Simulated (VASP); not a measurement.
# NaF (Fm-3m) in VASP: notebook

The runs below take NaF through relaxation of cell and atoms, with r2SCAN.

Everything below comes from runs of VASP 6.6.1. Logs are shortened: lines on timing, memory, paths and dates and some standing lists are left out, and cuts for length are marked.

## (1) The cell of the first run

It takes space group Fm-3m (No. 225, cubic). The conventional cell has a = 4.647 Å, b = 4.647 Å, c = 4.647 Å, α = 90.00°, β = 90.00°, γ = 90.00°. Within 3.1 Å of Na (site symmetry m-3m) lie 6 F at 2.32 Å. F (site symmetry m-3m) has 6 Na at 2.32 Å within 3.1 Å.

## (2) Relaxation of cell and atoms, r2SCAN

File POSCAR:

```
NaF
1.0
    0.0000000000     -2.3233000000     -2.3233000000
    2.3233000000      0.0000000000     -2.3233000000
    2.3233000000     -2.3233000000      0.0000000000
Na F
1 1
Direct
    0.5000000000      0.5000000000      0.5000000000
    0.0000000000      0.0000000000      0.0000000000
```

File INCAR.step1:

```
  PREC = Accurate
  ENCUT = 660
  ISMEAR = 0
  SIGMA = 0.02
  LREAL = F
  LASPH = T
  NELM = 120
  GGA = PE
  ALGO = Normal
  EDIFF = 1E-5
  LWAVE = T
  LCHARG = F
  GGA_COMPAT = F
  IBRION = 2
  ISIF = 3
  EDIFFG = -0.005
  NELMIN = 4
  NSW = 100
```

File INCAR.step2:

```
  PREC = Accurate
  ENCUT = 660
  EDIFF = 1E-7
  ISMEAR = 0
  SIGMA = 0.02
  LREAL = F
  LASPH = T
  NELM = 120
  ALGO = Normal
  ISIF = 3
  LWAVE = F
  LCHARG = F
  METAGGA = R2SCAN
  LMIXTAU = T
  IBRION = 2
  NSW = 100
  EDIFFG = -0.005
  ISTART = 1
  GGA_COMPAT = F
  NELMIN = 4
```

File KPOINTS:

```
Automatic mesh
0
Gamma
  8 8 8
```

Potentials or basis: VASP PAW PBE potentials, release 64 (Na_sv, F).

Run with:

```bash
$ cat potpaw_PBE.64/Na_sv/POTCAR potpaw_PBE.64/F/POTCAR > POTCAR
$ cp INCAR.step1 INCAR
$ mpirun -np 1 vasp_std > vasp.out
$ cp INCAR.step2 INCAR
$ mpirun -np 1 vasp_std > vasp.out
```

OUTCAR:

```text
PREC = Accurate
   ENCUT = 660
   EDIFF = 1E-7
   ISMEAR = 0
   LREAL = F
   LASPH = T
   NELM = 120
   ISIF = 3
   METAGGA = R2SCAN
   IBRION = 2
   NSW = 100
   EDIFFG = -0.005
   ISTART = 1
   NELMIN = 4

 ion  position               nearest neighbor table
   1  0.500  0.500  0.500-
   2  0.000  0.000  0.000-

  LATTYP: Found a face centered cubic cell.
 ALAT       =     4.6466000000

  Lattice vectors:

 A1 = (   0.0000000000,  -2.3233000000,  -2.3233000000)
 A2 = (   2.3233000000,   0.0000000000,  -2.3233000000)
 A3 = (   2.3233000000,  -2.3233000000,   0.0000000000)

Analysis of symmetry for initial positions (statically):
=====================================================================
 Subroutine PRICEL returns:
 Original cell was already a primitive cell.

 Routine SETGRP: Setting up the symmetry group for a
 face centered cubic supercell.

 Subroutine GETGRP returns: Found 48 space group operations
 (whereof 48 operations were pure point group operations)
 out of a pool of 48 trial point group operations.

The static configuration has the point symmetry O_h .

Analysis of symmetry for dynamics (positions and initial velocities):
=====================================================================
 Subroutine PRICEL returns:
 Original cell was already a primitive cell.

 Routine SETGRP: Setting up the symmetry group for a
 face centered cubic supercell.

 Subroutine GETGRP returns: Found 48 space group operations
 (whereof 48 operations were pure point group operations)
 out of a pool of 48 trial point group operations.

The dynamic configuration has the point symmetry O_h .

 Subroutine INISYM returns: Found 48 space group operations
 (whereof 48 operations are pure point group operations),
 and found     1 'primitive' translations

----------------------------------------------------------------------------------------

                                     Primitive cell

  volume of cell :      25.0811

  direct lattice vectors                    reciprocal lattice vectors
     0.000000000 -2.323300000 -2.323300000    -0.215211122 -0.215211122 -0.215211122
     2.323300000  0.000000000 -2.323300000     0.215211122  0.215211122 -0.215211122
     2.323300000 -2.323300000  0.000000000     0.215211122 -0.215211122  0.215211122

  length of vectors
     3.285642369  3.285642369  3.285642369     0.372756598  0.372756598  0.372756598

  position of ions in fractional coordinates (direct lattice)
     0.500000000  0.500000000  0.500000000
     0.000000000  0.000000000  0.000000000

  ion indices of the primitive-cell ions
   primitive index   ion index
                 1           1
                 2           2

----------------------------------------------------------------------------------------

 KPOINTS: Automatic mesh

Automatic generation of k-mesh.
 Grid dimensions read from file:
 generate k-points for:    8    8    8

 Generating k-lattice:

  Cartesian coordinates                     Fractional coordinates (reciprocal lattice)
    -0.026901390 -0.026901390 -0.026901390     0.125000000  0.000000000  0.000000000
     0.026901390  0.026901390 -0.026901390     0.000000000  0.125000000  0.000000000
     0.026901390 -0.026901390  0.026901390     0.000000000  0.000000000  0.125000000

  Length of vectors
     0.046594575  0.046594575  0.046594575

  Shift w.r.t. Gamma in fractional coordinates (k-lattice)
     0.000000000  0.000000000  0.000000000

 Subroutine IBZKPT returns following result:
 ===========================================

 Found     29 irreducible k-points:

 Following reciprocal coordinates:
            Coordinates               Weight
  0.000000  0.000000  0.000000      1.000000
  0.125000  0.000000  0.000000      8.000000
  0.250000  0.000000  0.000000      8.000000
  0.375000  0.000000  0.000000      8.000000
  0.500000  0.000000  0.000000      4.000000
  0.125000  0.125000  0.000000      6.000000
[... 16 lines left out ...]
  0.500000  0.250000  0.125000     48.000000
 -0.375000  0.250000  0.125000     24.000000
 [... further k-points ...]
   k-points           NKPTS =     29   k-points in BZ     NKDIM =     29   number of bands    NBANDS=     12
   number of dos      NEDOS =    301   number of ions     NIONS =      2
   total plane-waves  NPLWV =  21952
   dimension x,y,z NGX =    28 NGY =   28 NGZ =   28
   dimension x,y,z NGXF=    56 NGYF=   56 NGZF=   56
   ions per type =               1   1
   NGX,Y,Z   is equivalent  to a cutoff of  14.17, 14.17, 14.17 a.u.
   NGXF,Y,Z  is equivalent  to a cutoff of  28.33, 28.33, 28.33 a.u.
 SYSTEM =  unknown system
   PREC   = accura    normal or accurate (medium, high low for compatibility)
   ISTART =      1    job   : 0-new  1-cont  2-samecut
   ICHARG =      0    charge: 1-file 2-atom 10-const
   ISPIN  =      1    spin polarized calculation?
   LNONCOLLINEAR =      F non collinear calculations
   LSORBIT =      F    spin-orbit coupling
   LASPH  =      T    aspherical Exc in radial PAW
   ENCUT  =  660.0 eV  48.51 Ry    6.96 a.u.   6.88  6.88  6.88*2*pi/ulx,y,z
   NELM   =    120;   NELMIN=  4; NELMDL=  0     # of ELM steps
   EDIFF  = 0.1E-06   stopping-criterion for ELM
   LREAL  =      F    real-space projection
   EDIFFG = -.5E-02   stopping-criterion for IOM
   NSW    =    100    number of steps for IOM
   IBRION =      2    ionic relax: 0-MD 1-quasi-New 2-CG
   NFREE  =      1    steps in history (QN), initial steepest desc. (CG)
   ISIF   =      3    stress and relaxation
   ISYM   =      2    0-nonsym 1-usesym 2-fastsym
   POTIM  = 0.5000    time-step for ionic-motion
   TEBEG  =    0.0;   TEEND  =   0.0 temperature during run
   PSTRESS=    0.0 pullay stress
   NELECT =      16.0000    total number of electrons
   NUPDOWN=      -1.0000    fix difference up-down
   EMIN   =  10.00;   EMAX   =-10.00  energy-range for DOS
   EFERMI =   0.00;   METHOD = LEGACY
   ISMEAR =     0;   SIGMA  =   0.02  broadening in eV -4-tet -1-fermi 0-gaus
   EFERMI_NEDOS =   21; number of points for ismear=-14 and -15
   IALGO  =     38    algorithm
   IMIX   =      4    mixing-type and parameters
     AMIX     =   0.40;   BMIX     =  1.00
     AMIX_MAG =   1.60;   BMIX_MAG =  1.00
  volume/ion in A,a.u.               =      12.54        84.63
  Fermi-wavevector in a.u.,A,eV,Ry     =   1.409287  2.663167 27.022404  1.986091
  Thomas-Fermi vector in A             =   2.531359
   LORBIT       =      0    0 simple, 1 ext, 2 COOP (PROOUT), +10 PAW based schemes
   METAGGA = R2SCAN    functional components
   LHFCALC =     F    Hartree Fock is set to
   AEXX    =    0.0000 exact exchange contribution
   IVDW    =     0    specifies the selected vdW correction
   LEPSILON=     F    determine dielectric tensor
   LRPA    =     F    only Hartree local field effects (RPA)
 conjugate gradient relaxation of ions
 non-spin polarized calculation
 Gauss-broadening in eV      SIGMA  =   0.02
  energy-cutoff  :      660.00
  volume of cell :       25.08
 maximum number of plane-waves:       982
   NGX = 13   NGY = 13   NGZ = 13

--------------------------------------- Ionic step        1  -------------------------------------------

 number of electron      16.0000005 magnetization

 Free energy of the ion-electron system (eV)
  ---------------------------------------------------
  ext. energy  EPLUGINS =         0.00000000
  ---------------------------------------------------
  free energy    TOTEN  =       -12.56441126 eV

  energy without entropy =      -12.56441126  energy(sigma->0) =      -12.56441126

 E-fermi :  -2.1991     XC(G=0):  -9.5084

 val. band max:       -2.3680872465   @ k =   0.0000   0.0000   0.0000
 cond. band min:       4.7140543561   @ k =   0.0000   0.0000   0.0000
 fundamental gap:      7.0821416025
 Fermi energy:        -2.1990638389

 k-point     1 :       0.0000    0.0000    0.0000
  band No.  band energies     occupation
      1     -51.4833      2.00000
      2     -22.6448      2.00000
      3     -21.8562      2.00000
      4     -21.8562      2.00000
      5     -21.8562      2.00000
      6      -2.3681      2.00000
      7      -2.3681      2.00000
      8      -2.3681      2.00000
      9       4.7141      0.00000
     10      17.6492      0.00000
     11      17.6492      0.00000
     12      17.6492      0.00000

 k-point     2 :       0.1250    0.0000    0.0000
  band No.  band energies     occupation
      1     -51.4817      2.00000
      2     -22.7252      2.00000
      3     -21.8582      2.00000
      4     -21.8582      2.00000
      5     -21.7583      2.00000
      6      -2.6470      2.00000
      7      -2.4054      2.00000
      8      -2.4054      2.00000
      9       5.2546      0.00000
     10      15.7656      0.00000
     11      17.8974      0.00000
     12      17.8974      0.00000
[... 388 lines left out ...]
 POSITION                                       TOTAL-FORCE (eV/Angst)
 -----------------------------------------------------------------------------------
      2.27123     -2.27123     -2.27123         0.000000      0.000000      0.000000
      4.54246     -2.27123     -2.27123        -0.000000     -0.000000     -0.000000
 -----------------------------------------------------------------------------------
    total drift:                                0.000000     -0.000000     -0.000000

  FREE ENERGIE OF THE ION-ELECTRON SYSTEM (eV)
  ---------------------------------------------------
  free  energy   TOTEN  =       -12.5971236229 eV

  energy  without entropy=      -12.5971236229  energy(sigma->0) =      -12.59712362

--------------------------------------- Ionic step        3  -------------------------------------------

 number of electron      16.0000010 magnetization

 Free energy of the ion-electron system (eV)
  ---------------------------------------------------
  ext. energy  EPLUGINS =         0.00000000
  ---------------------------------------------------
  free energy    TOTEN  =       -12.59719129 eV

  energy without entropy =      -12.59719129  energy(sigma->0) =      -12.59719129

 E-fermi :  -1.9488     XC(G=0):  -9.8863

 val. band max:       -2.0288187474   @ k =   0.0000   0.0000   0.0000
 cond. band min:       5.4711313327   @ k =   0.0000   0.0000   0.0000
 fundamental gap:      7.4999500801
 Fermi energy:        -1.9487771399

 k-point     1 :       0.0000    0.0000    0.0000
  band No.  band energies     occupation
      1     -50.9393      2.00000
      2     -22.4250      2.00000
      3     -21.3096      2.00000
      4     -21.3096      2.00000
      5     -21.3096      2.00000
      6      -2.0288      2.00000
      7      -2.0288      2.00000
      8      -2.0288      2.00000
      9       5.4711      0.00000
     10      18.5252      0.00000
     11      18.5252      0.00000
     12      18.5252      0.00000

 k-point     2 :       0.1250    0.0000    0.0000
  band No.  band energies     occupation
      1     -50.9369      2.00000
      2     -22.4998      2.00000
      3     -21.3117      2.00000
      4     -21.3117      2.00000
      5     -21.2136      2.00000
      6      -2.3359      2.00000
      7      -2.0719      2.00000
      8      -2.0719      2.00000
      9       6.0397      0.00000
     10      16.6089      0.00000
     11      18.8046      0.00000
     12      18.8046      0.00000
[... 352 lines left out ...]
 POSITION                                       TOTAL-FORCE (eV/Angst)
 -----------------------------------------------------------------------------------
      2.26853     -2.26853     -2.26853        -0.000000      0.000000      0.000000
      0.00000     -0.00000     -0.00000         0.000000     -0.000000     -0.000000
 -----------------------------------------------------------------------------------
    total drift:                                0.000000     -0.000000     -0.000000

  FREE ENERGIE OF THE ION-ELECTRON SYSTEM (eV)
  ---------------------------------------------------
  free  energy   TOTEN  =       -12.5971912909 eV

  energy  without entropy=      -12.5971912909  energy(sigma->0) =      -12.59719129

 reached required accuracy - stopping structural energy minimisation
```

It took 2.2 min on 1 thread of Intel Xeon Platinum 8559C (Emerald Rapids), shared host; peak memory 0.16 GiB.

No test shows these settings to be converged.

What came out:

| Quantity | Value |
| --- | --- |
| Free energy | -12.5972 eV |
| Relaxed volume | 11.67 Å³/atom |
| Relaxed cell | a = 3.208 Å, b = 3.208 Å, c = 3.208 Å, α = 60.00°, β = 60.00°, γ = 60.00° |
| Space group after relaxing (to 0.1 Å) | Fm-3m (No. 225) |
| Energy gained by relaxing | 16.4 meV/atom |
| Ionic steps | 3 |
| Band gap on the k mesh | 7.50 eV |

Caveat: the cutoff is under 1.25 times the usual one of these potentials, so pressure, stress and relaxed cells hold a basis-set (Pulay) error; the PAW data sets were made with another functional, which shifts forces and pressure a little.

## (3) Relaxation of cell and atoms, r2SCAN

POSCAR is that of step 2.

Changes to INCAR.step1 since step 2:

```diff
@@ -1,3 +1,3 @@
   PREC = Accurate
-  ENCUT = 660
+  ENCUT = 970
   ISMEAR = 0
```

Changes to INCAR.step2 since step 2:

```diff
@@ -1,3 +1,3 @@
   PREC = Accurate
-  ENCUT = 660
+  ENCUT = 970
   EDIFF = 1E-7
```

KPOINTS is that of step 2.

Potentials or basis: VASP PAW PBE potentials, release 64 (Na_sv, F).

Run with:

```bash
$ cat potpaw_PBE.64/Na_sv/POTCAR potpaw_PBE.64/F/POTCAR > POTCAR
$ cp INCAR.step1 INCAR
$ mpirun -np 1 vasp_std > vasp.out
$ cp INCAR.step2 INCAR
$ mpirun -np 1 vasp_std > vasp.out
```

It took 2.1 min on 1 thread of Intel Xeon 6975P-C (Granite Rapids), shared host; peak memory 0.22 GiB.

Results (log left out):

| Item | Value |
| --- | --- |
| Free energy | -12.5777 eV |
| Relaxed volume | 12.01 Å³/atom |
| Relaxed cell | a = 3.238 Å, b = 3.238 Å, c = 3.238 Å, α = 60.00°, β = 60.00°, γ = 60.00° |
| Space group after relaxing (to 0.1 Å) | Fm-3m (No. 225) |
| Energy gained by relaxing | 4.0 meV/atom |
| Ionic steps | 3 |
| Pressure after relaxing | 0.0 GPa |
| Band gap on the k mesh | 7.33 eV |

The path:
```csv
step,energy change (eV),largest force (eV/Å),pressure (GPa),volume (Å³)
1,0.0000,0.0000,-2.26,25.08
2,-0.0066,0.0000,-1.01,24.44
3,-0.0080,0.0000,-0.05,24.01
```

Final structure:
```
Na F
1.0
     0.00000   -2.28983   -2.28983
     2.28983    0.00000   -2.28983
     2.28983   -2.28983    0.00000
Na F
1 1
Direct
  0.50000 0.50000 0.50000
  0.00000 0.00000 0.00000
```

Levels at points of the mesh, in eV from the valence-band top:
```csv
k point,band 6,band 7,band 8,band 9,band 10,band 11
"(0.00, 0.00, 0.00)",0.00,0.00,0.00,7.33,20.34,20.34
"(0.50, 0.00, 0.00)",-1.63,-0.27,-0.27,11.84,13.76,21.77
"(0.50, 0.50, 0.00)",-1.32,-0.42,-0.42,14.23,14.36,15.20
```

Caveat: the PAW data sets were made with another functional, which shifts forces and pressure a little. r2SCAN opens gaps a little over a GGA but as a rule still falls short of measured ones.

Checking the settings:

A setting needs another look in one of the VASP runs behind these results (NaF, r2SCAN, 8×8×8 mesh, Na_sv). ENCUT = 660 eV leaves little margin over the default cutoff (ENMAX) of the Na_sv potential. An incomplete basis shows most in the stress, where it acts as a false pressure (Pulay stress), and so also in a relaxed cell. The usual choice for stresses is about 1.3 times the largest ENMAX.

So the calculation was run again with this line in the INCAR, all else as before:

```
ENCUT = 840
```

|  | first run | second run |
| --- | --- | --- |
| relaxed volume per atom (Å³) | 11.67 | 12.07 |
| relaxed length of the first cell vector (Å) | 3.208 | 3.244 |
| gap on the k mesh (eV) | 7.50 | 7.30 |

With the change the relaxed volume per atom grows by 0.40 Å³ (3.4 %) and the gap falls by 0.20 eV. As far as this setting goes, the second run's values are the better ones. The other settings and the input cell are as before, and weren't tested.

Both runs used VASP 6.6.1, the later one in a build with local bug fixes that don't change this comparison. The second took 116 s on one core of an Intel Xeon 6975P-C, on a shared host.
